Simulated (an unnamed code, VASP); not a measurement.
## SnTeSe in two plane-wave programs

Wanted: the spread between two codes on one cell, functional and k mesh. The cell is taken from a series of runs on this material, whose earlier steps may have relaxed, scaled, displaced or heated it; both programs get it as it stands.

Main program and level: unnamed code; plane waves, with VASP 6.6.1 beside it; PBE.

## (1) Starting point

The cell holds 3 atoms: 1 Sn, 1 Se and 1 Te. Its edges and angles: a = 3.993 Å, b = 4.083 Å, c = 30.000 Å, α = 90.0°, β = 90.0°, γ = 119.3°. Vacuum lies along c.

Structure file:

```xyz
3
Lattice="3.9926 0.0000 0.0000 -1.9963 3.5614 0.0000 0.0000 0.0000 30.0000" Properties=species:S:1:pos:R:3
Sn    1.9963    3.5471   10.0536
Se    0.0000    2.3700   11.6002
Te    1.9963    1.2058    8.2462
```

## (2) VASP: zone-centre phonons, PBE

Second derivatives magnify differences that forces hide, and they need a tight electronic threshold.

Lines of VASP's logs that name or quote its potential files are left out.

INCAR reads:

```
SYSTEM = SnTeSe
PREC = Accurate
ENCUT = 500
EDIFF = 1E-08
NELM = 120
ISMEAR = 1
SIGMA = 0.2
LREAL = .FALSE.
ALGO = Normal
GGA = PE
NBANDS = 19
LORBIT = 11
LWAVE = .FALSE.
LCHARG = .FALSE.
ISIF = 2
LDIPOL = .TRUE.
IDIPOL = 3
DIPOL = 0.5 0.5 0.332
LVHAR = .TRUE.
IBRION = 8
LASPH = .TRUE.
GGA_COMPAT = .FALSE.
NELMDL = -8
KPAR = 2
```

POSCAR reads:

```
SnTeSe
1.0
    3.9926122787      0.0000000000      0.0000000000
   -1.9963061393      3.5614347706      0.0000000000
    0.0000000000      0.0000000000     30.0000000000
Sn Se Te
1 1 1
Direct
    0.9979906769      0.9959813537      0.3351191392
    0.3327262457      0.6654524912      0.3866729345
    0.6692830776      0.3385661550      0.2748745927
```

KPOINTS reads:

```
Automatic mesh
0
Gamma
12 12 1
0 0 0
```

Potentials, in the order of the species: Sn_d, Se and Te (PBE family, release 64).

Run with:

```
$ mpirun -np 2 vasp_std
```

Numbers of over 12 decimals in the logs are rounded to 6 here.

What it wrote:

```text
[banner, memory and clock lines left out]
running    2 mpi-ranks, on    1 nodes
 distrk:  each k-point on    1 cores,    2 groups
 distr:  one band on    1 cores,    1 groups

 POSCAR found type information on POSCAR SnSeTe
 POSCAR found :  3 types and       3 ions
 LDA part: xc-table for (Slater+PW92), standard interpolation
 POSCAR, INCAR and KPOINTS ok, starting setup
 FFT: planning ... GRIDC
 FFT: planning ... GRID_SOFT
 FFT: planning ... GRID
 WAVECAR not read
 entering main loop
       N       E                     dE             d eps       ncg     rms          rms(c)
DAV:   1     0.164085160405E+03    0.16409E+03   -0.98728E+03  1970   0.960E+02
DAV:   2     0.697622855068E+01   -0.15711E+03   -0.15399E+03  2174   0.209E+02
DAV:   3    -0.106461396545E+02   -0.17622E+02   -0.17523E+02  2097   0.797E+01
DAV:   4    -0.111862176286E+02   -0.54008E+00   -0.53932E+00  2356   0.168E+01
DAV:   5    -0.111974710825E+02   -0.11253E-01   -0.11253E-01  2471   0.226E+00
DAV:   6    -0.111975976689E+02   -0.12659E-03   -0.12659E-03  2386   0.214E-01
DAV:   7    -0.111976029560E+02   -0.52872E-05   -0.52874E-05  2532   0.380E-02
DAV:   8    -0.111976030416E+02   -0.85566E-07   -0.85292E-07  2362   0.480E-03    0.556E+00
DAV:   9    -0.110080960911E+02    0.18951E+00   -0.67193E-01  2119   0.639E+00    0.338E+00
DAV:  10    -0.110095769938E+02   -0.14809E-02   -0.38858E-01  1813   0.343E+00    0.976E-01
DAV:  11    -0.109985323419E+02    0.11045E-01   -0.12903E-01  1944   0.167E+00    0.335E-01
DAV:  12    -0.109974414347E+02    0.10909E-02   -0.70657E-03  1964   0.668E-01    0.217E-01
DAV:  13    -0.109974897017E+02   -0.48267E-04   -0.27599E-03  2032   0.228E-01    0.952E-02
DAV:  14    -0.109974651296E+02    0.24572E-04   -0.99697E-04  2135   0.156E-01    0.361E-02
[...]
DAV:  24    -0.109976644825E+02   -0.19596E-05   -0.27917E-08  1817   0.543E-04    0.351E-04
DAV:  25    -0.109976655462E+02   -0.10637E-05   -0.20793E-08  1787   0.521E-04    0.259E-04
DAV:  26    -0.109976659251E+02   -0.37884E-06   -0.13688E-09  1776   0.213E-04    0.165E-04
DAV:  27    -0.109976662389E+02   -0.31381E-06   -0.58787E-10  1533   0.130E-04    0.628E-05
DAV:  28    -0.109976663942E+02   -0.15535E-06    0.53429E-11  1818   0.114E-04    0.881E-05
DAV:  29    -0.109976664349E+02   -0.40668E-07    0.10786E-09  1720   0.546E-05    0.413E-05
DAV:  30    -0.109976664641E+02   -0.29273E-07    0.11119E-09  1737   0.479E-05    0.319E-05
DAV:  31    -0.109976664699E+02   -0.57462E-08    0.12698E-09  1502   0.257E-05
   1 F= -.10997666E+02 E0= -.10997836E+02  d E =0.509014E-03
 Linear response reoptimize wavefunctions to high precision
DAV:   1    -0.109976664716E+02   -0.16644E-08    0.12825E-09  1740   0.157E-05
DAV:   2    -0.109976664715E+02    0.90949E-11    0.12824E-09  1169   0.614E-06
DAV:   3    -0.109976664716E+02   -0.32742E-10    0.12888E-09  1132   0.346E-06
 Linear response DOF=           9
 Linear response progress:
  Degree of freedom:   1/  9
       N       E                     dE             d eps       ncg     rms          rms(c)
RMM:   1    -0.210010787044E+00   -0.21001E+00    0.60841E-01  3326   0.125E+01
RMM:   2    -0.215422620224E+00   -0.54118E-02   -0.14509E-02  5100   0.864E-01    0.775E-02
RMM:   3    -0.215328594088E+00    0.94026E-04   -0.12386E-03  5565   0.242E-01    0.405E-02
RMM:   4    -0.215111574404E+00    0.21702E-03   -0.12277E-04  5751   0.777E-02    0.200E-02
RMM:   5    -0.214993037248E+00    0.11854E-03   -0.21176E-05  5533   0.327E-02    0.517E-03
RMM:   6    -0.214993091027E+00   -0.53779E-07   -0.28316E-06  6223   0.126E-02    0.270E-03
RMM:   7    -0.215002227574E+00   -0.91365E-05   -0.33116E-07  6043   0.493E-03    0.321E-04
RMM:   8    -0.215001584211E+00    0.64336E-06   -0.56958E-09  6336   0.198E-03    0.260E-04
RMM:   9    -0.215002954102E+00   -0.13699E-05    0.14209E-08  6106   0.875E-04    0.378E-05
RMM:  10    -0.215003290847E+00   -0.33674E-06    0.74338E-08  6477   0.411E-04    0.246E-05
RMM:  11    -0.215003266577E+00    0.24270E-07    0.49897E-08  6326   0.203E-04    0.114E-05
RMM:  12    -0.215003240654E+00    0.25923E-07    0.42984E-08  6247   0.111E-04    0.431E-06
[...]
RMM:   9    -0.801243171337E-01   -0.14008E-06    0.24906E-07  6188   0.154E-04    0.409E-05
RMM:  10    -0.801241950857E-01    0.12205E-06    0.45073E-08  5584   0.790E-05    0.893E-06
RMM:  11    -0.801242314890E-01   -0.36403E-07   -0.34757E-08  6352   0.273E-05    0.599E-06
RMM:  12    -0.801242645487E-01   -0.33060E-07    0.91993E-09  5640   0.119E-05    0.219E-06
RMM:  13    -0.801242678223E-01   -0.32736E-08    0.88163E-09  5755   0.469E-06    0.776E-07
 first order change of Fermi-energy  -0.33940E-03
 force on displaced ion       2 direction 1 :  -2.188  -0.002   0.001
 Linear response progress:
  Degree of freedom:   5/  9
       N       E                     dE             d eps       ncg     rms          rms(c)
RMM:   1    -0.808423516350E-01   -0.80842E-01    0.83945E-02  3738   0.135E+00
RMM:   2    -0.801301601112E-01    0.71219E-03   -0.26868E-03  2785   0.257E-01    0.837E-02
RMM:   3    -0.803055058312E-01   -0.17535E-03   -0.19786E-04  3148   0.767E-02    0.437E-02
RMM:   4    -0.805628280883E-01   -0.25732E-03   -0.56255E-05  3178   0.424E-02    0.758E-03
[...]
RMM:  11    -0.103444990832E+00   -0.14975E-04   -0.79091E-07  2966   0.193E-03    0.355E-04
RMM:  12    -0.103444868362E+00    0.12247E-06   -0.23689E-07  3450   0.624E-04    0.227E-04
RMM:  13    -0.103445355010E+00   -0.48665E-06   -0.17060E-07  3101   0.931E-04    0.144E-04
RMM:  14    -0.103444569201E+00    0.78581E-06    0.29777E-07  3529   0.238E-04    0.558E-05
[...]
RMM:  18    -0.103441828260E+00    0.54472E-07   -0.24196E-08  3437   0.363E-05    0.740E-06
RMM:  19    -0.103441771715E+00    0.56545E-07   -0.23593E-08  3277   0.225E-05    0.393E-06
RMM:  20    -0.103441833224E+00   -0.61510E-07   -0.10585E-08  3148   0.114E-05    0.128E-06
RMM:  21    -0.103441920376E+00   -0.87152E-07    0.35722E-09  2972   0.941E-06    0.176E-06
RMM:  22    -0.103442007514E+00   -0.87137E-07   -0.85014E-09  3060   0.586E-06    0.929E-07
RMM:  23    -0.103442069044E+00   -0.61530E-07   -0.41720E-09  2911   0.478E-06    0.903E-07
RMM:  24    -0.103442081004E+00   -0.11960E-07   -0.39597E-09  2112   0.360E-06    0.403E-07
RMM:  25    -0.103442084788E+00   -0.37839E-08   -0.51768E-09  2023   0.318E-06    0.897E-08
 first order change of Fermi-energy  -0.51329E+00
 force on displaced ion       2 direction 3 :   0.000   0.252  -8.058
 Linear response progress:
  Degree of freedom:   7/  9
       N       E                     dE             d eps       ncg     rms          rms(c)
RMM:   1    -0.438133014588E-01   -0.43813E-01    0.31057E-02  6331   0.878E-01
RMM:   2    -0.435742883369E-01    0.23901E-03   -0.19884E-03  5004   0.231E-01    0.614E-02
RMM:   3    -0.436932903625E-01   -0.11900E-03   -0.13428E-04  5446   0.678E-02    0.406E-02
RMM:   4    -0.438296557871E-01   -0.13637E-03   -0.22862E-05  5559   0.292E-02    0.113E-02
RMM:   5    -0.438747072122E-01   -0.45051E-04   -0.20123E-06  5967   0.972E-03    0.301E-03
RMM:   6    -0.438756711415E-01   -0.96393E-06   -0.23904E-08  5597   0.352E-03    0.468E-04
RMM:   7    -0.438773909472E-01   -0.17198E-05   -0.17130E-08  5908   0.962E-04    0.231E-04
RMM:   8    -0.438780970326E-01   -0.70609E-06    0.29671E-08  5547   0.372E-04    0.386E-05
RMM:   9    -0.438781098167E-01   -0.12784E-07    0.12250E-07  6284   0.116E-04    0.195E-05
RMM:  10    -0.438780829573E-01    0.26859E-07   -0.80008E-08  5814   0.421E-05    0.741E-06
RMM:  11    -0.438780905176E-01   -0.75602E-08   -0.49146E-08  5686   0.189E-05    0.427E-06
 first order change of Fermi-energy   0.50065E-04
 force on displaced ion       3 direction 1 :  -1.701   0.001  -0.002
 Linear response progress:
  Degree of freedom:   8/  9
       N       E                     dE             d eps       ncg     rms          rms(c)
RMM:   1    -0.443675886038E-01   -0.44368E-01    0.33938E-02  3670   0.895E-01
RMM:   2    -0.441531365800E-01    0.21445E-03   -0.21205E-03  2923   0.233E-01    0.638E-02
RMM:   3    -0.442624451677E-01   -0.10931E-03   -0.14091E-04  3215   0.687E-02    0.426E-02
RMM:   4    -0.443884044778E-01   -0.12596E-03   -0.22104E-05  3228   0.287E-02    0.128E-02
RMM:   5    -0.444397464614E-01   -0.51342E-04   -0.30173E-06  3328   0.109E-02    0.345E-03
RMM:   6    -0.444388908495E-01    0.85561E-06   -0.35842E-07  3128   0.349E-03    0.202E-03
RMM:   7    -0.444404523030E-01   -0.15615E-05   -0.81267E-08  3227   0.216E-03    0.375E-04
RMM:   8    -0.444418518688E-01   -0.13996E-05   -0.34745E-09  3385   0.606E-04    0.173E-04
RMM:   9    -0.444424863699E-01   -0.63450E-06    0.48226E-08  3254   0.273E-04    0.347E-05
RMM:  10    -0.444425019958E-01   -0.15626E-07    0.10927E-07  3451   0.896E-05    0.187E-05
RMM:  11    -0.444424801552E-01    0.21841E-07    0.99168E-09  3417   0.488E-05    0.818E-06
RMM:  12    -0.444425315260E-01   -0.51371E-07   -0.13127E-08  3486   0.301E-05    0.553E-06
RMM:  13    -0.444425311050E-01    0.42104E-09    0.20186E-08  3397   0.251E-05    0.356E-06
 first order change of Fermi-energy   0.16248E+00
 force on displaced ion       3 direction 2 :  -0.000  -2.096  -0.170
 Linear response progress:
  Degree of freedom:   9/  9
       N       E                     dE             d eps       ncg     rms          rms(c)
RMM:   1    -0.792907577890E-01   -0.79291E-01    0.42882E-02  3709   0.133E+00
RMM:   2    -0.704117874063E-01    0.88790E-02   -0.77044E-03  3274   0.415E-01    0.181E-01
RMM:   3    -0.694805170116E-01    0.93127E-03   -0.49926E-03  3223   0.259E-01    0.147E-01
RMM:   4    -0.680518941456E-01    0.14286E-02   -0.56227E-04  2935   0.107E-01    0.562E-02
RMM:   5    -0.680658319934E-01   -0.13938E-04   -0.12892E-04  3162   0.495E-02    0.246E-02
RMM:   6    -0.681336647818E-01   -0.67833E-04   -0.11382E-05  3347   0.170E-02    0.133E-02
RMM:   7    -0.682306418043E-01   -0.96977E-04   -0.64346E-06  3065   0.106E-02    0.230E-03
RMM:   8    -0.682473448154E-01   -0.16703E-04   -0.10949E-06  3470   0.425E-03    0.164E-03
RMM:   9    -0.682955979655E-01   -0.48253E-04   -0.13994E-06  3048   0.342E-03    0.843E-04
RMM:  10    -0.683108904013E-01   -0.15292E-04   -0.52873E-07  3216   0.169E-03    0.557E-04
RMM:  11    -0.683246571250E-01   -0.13767E-04   -0.85423E-07  2984   0.200E-03    0.264E-04
RMM:  12    -0.683254669758E-01   -0.80985E-06   -0.21103E-08  3412   0.655E-04    0.192E-04
RMM:  13    -0.683257672355E-01   -0.30026E-06   -0.12908E-07  3057   0.897E-04    0.851E-05
RMM:  14    -0.683250759242E-01    0.69131E-06   -0.16566E-07  3489   0.307E-04    0.594E-05
RMM:  15    -0.683235465117E-01    0.15294E-05   -0.95752E-08  3005   0.366E-04    0.360E-05
RMM:  16    -0.683232693389E-01    0.27717E-06    0.11049E-07  3449   0.994E-05    0.195E-05
RMM:  17    -0.683226995605E-01    0.56978E-06   -0.14175E-08  3235   0.790E-05    0.798E-06
RMM:  18    -0.683225480269E-01    0.15153E-06    0.43108E-08  3313   0.425E-05    0.529E-06
RMM:  19    -0.683224564801E-01    0.91547E-07    0.15549E-08  3312   0.246E-05    0.222E-06
RMM:  20    -0.683225144746E-01   -0.57994E-07   -0.12395E-08  3446   0.924E-06    0.120E-06
RMM:  21    -0.683225958558E-01   -0.81381E-07   -0.21760E-09  2934   0.710E-06    0.109E-06
RMM:  22    -0.683226529883E-01   -0.57133E-07   -0.47126E-09  3031   0.373E-06    0.720E-07
RMM:  23    -0.683227205316E-01   -0.67543E-07   -0.78372E-11  2839   0.362E-06    0.372E-07
RMM:  24    -0.683227282564E-01   -0.77248E-08   -0.45168E-10  1961   0.177E-06    0.150E-07
 first order change of Fermi-energy  -0.12369E+01
 force on displaced ion       3 direction 3 :  -0.000  -0.186  -6.312
 Linear response finished
```

From OUTCAR (step 2):

```text
ion  position               nearest neighbor table
   1  0.998  0.996  0.335-   2 2.79   2 2.79   2 2.84   3 2.96   3 2.96   3 2.96
   2  0.333  0.665  0.387-   1 2.79   1 2.79   1 2.84
   3  0.669  0.339  0.275-   1 2.96   1 2.96   1 2.96

  LATTYP: Found a base centered orthorhombic cell.
 ALAT       =     3.9926122787
 B/A-ratio  =     1.7840123318
 C/A-ratio  =     7.5138776084

 Subroutine GETGRP returns: Found  2 space group operations
 (whereof  2 operations were pure point group operations)

The static configuration has the point symmetry C_1h.

 Found     43 irreducible k-points:

   k-points           NKPTS =     43   k-points in BZ     NKDIM =     43   number of bands    NBANDS=     19

   dimension x,y,z NGX =    30 NGY =   30 NGZ =  224
   dimension x,y,z NGXF=    60 NGYF=   60 NGZF=  448

   ENCUT  =  500.0 eV  36.75 Ry    6.06 a.u.   7.28  7.44 54.70*2*pi/ulx,y,z

   NELECT =      26.0000    total number of electrons

 k-points in reciprocal lattice and weights: Automatic mesh
   0.00000000  0.00000000  0.00000000       0.007
   0.08333333  0.00000000  0.00000000       0.028
   0.16666667  0.00000000  0.00000000       0.028
   0.25000000  0.00000000  0.00000000       0.028
   0.33333333 -0.00000000  0.00000000       0.028
   0.41666667 -0.00000000  0.00000000       0.028
   0.50000000  0.00000000  0.00000000       0.014
   0.00000000  0.08333333  0.00000000       0.014
   0.08333333  0.08333333  0.00000000       0.028
[...]
0.16666667  0.41666667  0.00000000       0.014
   0.00000000  0.50000000  0.00000000       0.007

 dipolmoment           0.000000      0.000000      0.029721 electrons x Angstroem

 average (electrostatic) potential at core
       1-110.4090       2 -61.1703       3 -97.0687

  Total       -0.4735996     -0.9494544      0.0258846     -0.0000000     -0.0003003     -0.0000000
  in kB       -1.7787650     -3.5659998      0.0972185     -0.0000000     -0.0011280     -0.0000000
  external PRESSURE =      -1.7491821 kB  Pullay stress =       0.0000000 kB

  energy-cutoff  :      500.00
  volume of cell :      426.58
      direct lattice vectors                 reciprocal lattice vectors
     3.992612279  0.000000000  0.000000000     0.250462587  0.140392856  0.000000000
    -1.996306139  3.561434771  0.000000000     0.000000000  0.280785713  0.000000000
     0.000000000  0.000000000 30.000000000     0.000000000  0.000000000  0.033333333

 POSITION                                       TOTAL-FORCE (eV/Angst)
 -----------------------------------------------------------------------------------
      1.99631      3.54712     10.05357         0.000000      0.000103     -0.003797
      0.00000      2.36997     11.60019        -0.000000     -0.000320      0.013170
      1.99631      1.20578      8.24624         0.000000      0.000217     -0.009372
 -----------------------------------------------------------------------------------
    total drift:                               -0.000000      0.000274     -0.000584

 Eigenvectors and eigenvalues of the dynamical matrix
 ----------------------------------------------------

   1 f  =    5.963150 THz    37.467577 2PiTHz  198.909279 cm-1    24.661596 meV
             X         Y         Z           dx          dy          dz
      1.996306  3.547123 10.053574     0.000000    0.025838   -0.566643
      0.000000  2.369966 11.600188    -0.000000   -0.041790    0.795042
      1.996306  1.205781  8.246238     0.000000    0.008355    0.210571

   2 f  =    3.851978 THz    24.202693 2PiTHz  128.488162 cm-1    15.930495 meV
             X         Y         Z           dx          dy          dz
      1.996306  3.547123 10.053574     0.000000    0.058860    0.284544
      0.000000  2.369966 11.600188    -0.000000   -0.009237    0.427282
      1.996306  1.205781  8.246238    -0.000000   -0.050318   -0.854624

   3 f  =    3.458381 THz    21.729646 2PiTHz  115.359161 cm-1    14.302707 meV
             X         Y         Z           dx          dy          dz
      1.996306  3.547123 10.053574    -0.727991   -0.000000    0.000000
      0.000000  2.369966 11.600188     0.657749    0.000000    0.000000
      1.996306  1.205781  8.246238     0.193377    0.000000   -0.000000

   4 f  =    3.204940 THz    20.137230 2PiTHz  106.905280 cm-1    13.254559 meV
             X         Y         Z           dx          dy          dz
      1.996306  3.547123 10.053574    -0.000000    0.768539   -0.008217
      0.000000  2.369966 11.600188     0.000000   -0.557014   -0.067599
      1.996306  1.205781  8.246238     0.000000   -0.304659    0.040356

   5 f  =    2.427909 THz    15.255005 2PiTHz   80.986342 cm-1    10.041022 meV
             X         Y         Z           dx          dy          dz
      1.996306  3.547123 10.053574    -0.000000   -0.198065    0.009718
      0.000000  2.369966 11.600188    -0.000000   -0.667045   -0.015199
      1.996306  1.205781  8.246238     0.000000    0.716025   -0.052953

   6 f  =    2.212426 THz    13.901086 2PiTHz   73.798604 cm-1     9.149857 meV
             X         Y         Z           dx          dy          dz
      1.996306  3.547123 10.053574     0.315067   -0.000000    0.000000
      0.000000  2.369966 11.600188     0.571482   -0.000000   -0.000000
      1.996306  1.205781  8.246238    -0.757721    0.000000   -0.000000

   7 f/i=    0.003237 THz     0.020338 2PiTHz    0.107972 cm-1     0.013387 meV
             X         Y         Z           dx          dy          dz
      1.996306  3.547123 10.053574    -0.000000    0.604903   -0.001139
      0.000000  2.369966 11.600188    -0.000000    0.492317   -0.000826
      1.996306  1.205781  8.246238    -0.000000    0.625869   -0.001302

   8 f/i=    0.019584 THz     0.123048 2PiTHz    0.653244 cm-1     0.080992 meV
             X         Y         Z           dx          dy          dz
      1.996306  3.547123 10.053574     0.608902    0.000000   -0.000000
      0.000000  2.369966 11.600188     0.490687    0.000000   -0.000000
      1.996306  1.205781  8.246238     0.623270    0.000000   -0.000000

   9 f/i=    1.271751 THz     7.990647 2PiTHz   42.421049 cm-1     5.259537 meV
             X         Y         Z           dx          dy          dz
      1.996306  3.547123 10.053574     0.000000    0.008823    0.773167
      0.000000  2.369966 11.600188    -0.000000   -0.024038    0.424896
      1.996306  1.205781  8.246238     0.000000    0.013326    0.469939

 ELASTIC MODULI CONTR FROM IONIC RELAXATION (kBar)
 Direction    XX          YY          ZZ          XY          YZ          ZX
 --------------------------------------------------------------------------------
 XX         -55.3484    -30.0839    -72.6683     -0.0000      5.4016      0.0000
 YY         -30.0839    -36.0808    -61.4075     -0.0000     -7.4362     -0.0000
 ZZ         -72.6683    -61.4075   -141.0234     -0.0000     -4.3402     -0.0000
 XY          -0.0000     -0.0000     -0.0000     -0.9128     -0.0000      0.0359
 YZ           5.4016     -7.4362     -4.3402     -0.0000    -24.3625     -0.0000
 ZX           0.0000     -0.0000     -0.0000      0.0359     -0.0000    -58.3563
 --------------------------------------------------------------------------------

 vacuum level on the upper side and lower side of the slab         2.348         1.970
```

Energies printed during the response cycles are not total energies of the cell.

## Going back: the dipole correction in a response run

The input of VASP's phonon run in step 2 combines linear response (IBRION = 8) with the dipole correction (LDIPOL). VASP doesn't warn of that, but in this version the combination can spoil the modes that move atoms along the normal. The modes show it: a free slab can be moved in any direction at no cost, so three of them must be zero, yet only two lie within 10 cm⁻¹ of zero.

The rerun leaves the dipole correction out. Changes to INCAR:

```diff
-LDIPOL = .TRUE.
-IDIPOL = 3
-DIPOL = 0.5 0.5 0.332
-LVHAR = .TRUE.
-KPAR = 2
+KPAR = 16
```

KPAR shares the k points among the ranks. The runs of the test:

| run | LDIPOL |
| --- | --- |
| first run | on |
| rerun | off |
| finite displacements | on |

The modes in cm⁻¹, with imaginary ones negative and each column sorted, so that a row need not be the same vibration throughout:

| no. | first run | rerun | finite displacements |
| --- | --- | --- | --- |
| 1 | -42.4 | -0.7 | -0.3 |
| 2 | -0.7 | -0.2 | -0.2 |
| 3 | -0.1 | -0.1 | -0.1 |
| 4 | 73.8 | 73.8 | 73.8 |
| 5 | 81.0 | 81.0 | 81.0 |
| 6 | 106.9 | 106.8 | 106.9 |
| 7 | 115.4 | 115.3 | 115.7 |
| 8 | 128.5 | 132.3 | 132.3 |
| 9 | 198.9 | 204.6 | 204.8 |

Finite displacements (IBRION = 6) are an independent check, and do work with the dipole correction. Row by row, the rerun and that check differ by at most 0.4 cm⁻¹. The first run was on 2 MPI ranks of Intel Xeon Platinum 8488C (Sapphire Rapids), shared host. The new runs used another build of VASP 6.6.1, on 16 MPI ranks of AMD EPYC (Zen 3) in a virtual machine, shared host.

Row by row, the first run and the rerun differ most at no. 1 (-42.4 against -0.7 cm⁻¹) and no. 9 (198.9 against 204.6 cm⁻¹). The new values replace the first ones. The other numbers above are still those of the first settings.

(Continued in part 2 of 2.)

[Lines on the potential files, build, host, timing and source positions are cut from VASP's logs without a mark.]

[Logs are printed without paths, hosts, clocks, repeated set-up lines and the standing remarks that a program may print on its own settings, such as how far it seeks lower states.]

[Hosts, paths, dates, database ids (printed as entryN), source tags and the programs' standing remarks are cut or masked in the printed files.]

[VASP runs that did not converge can be left out without a line of their own.]
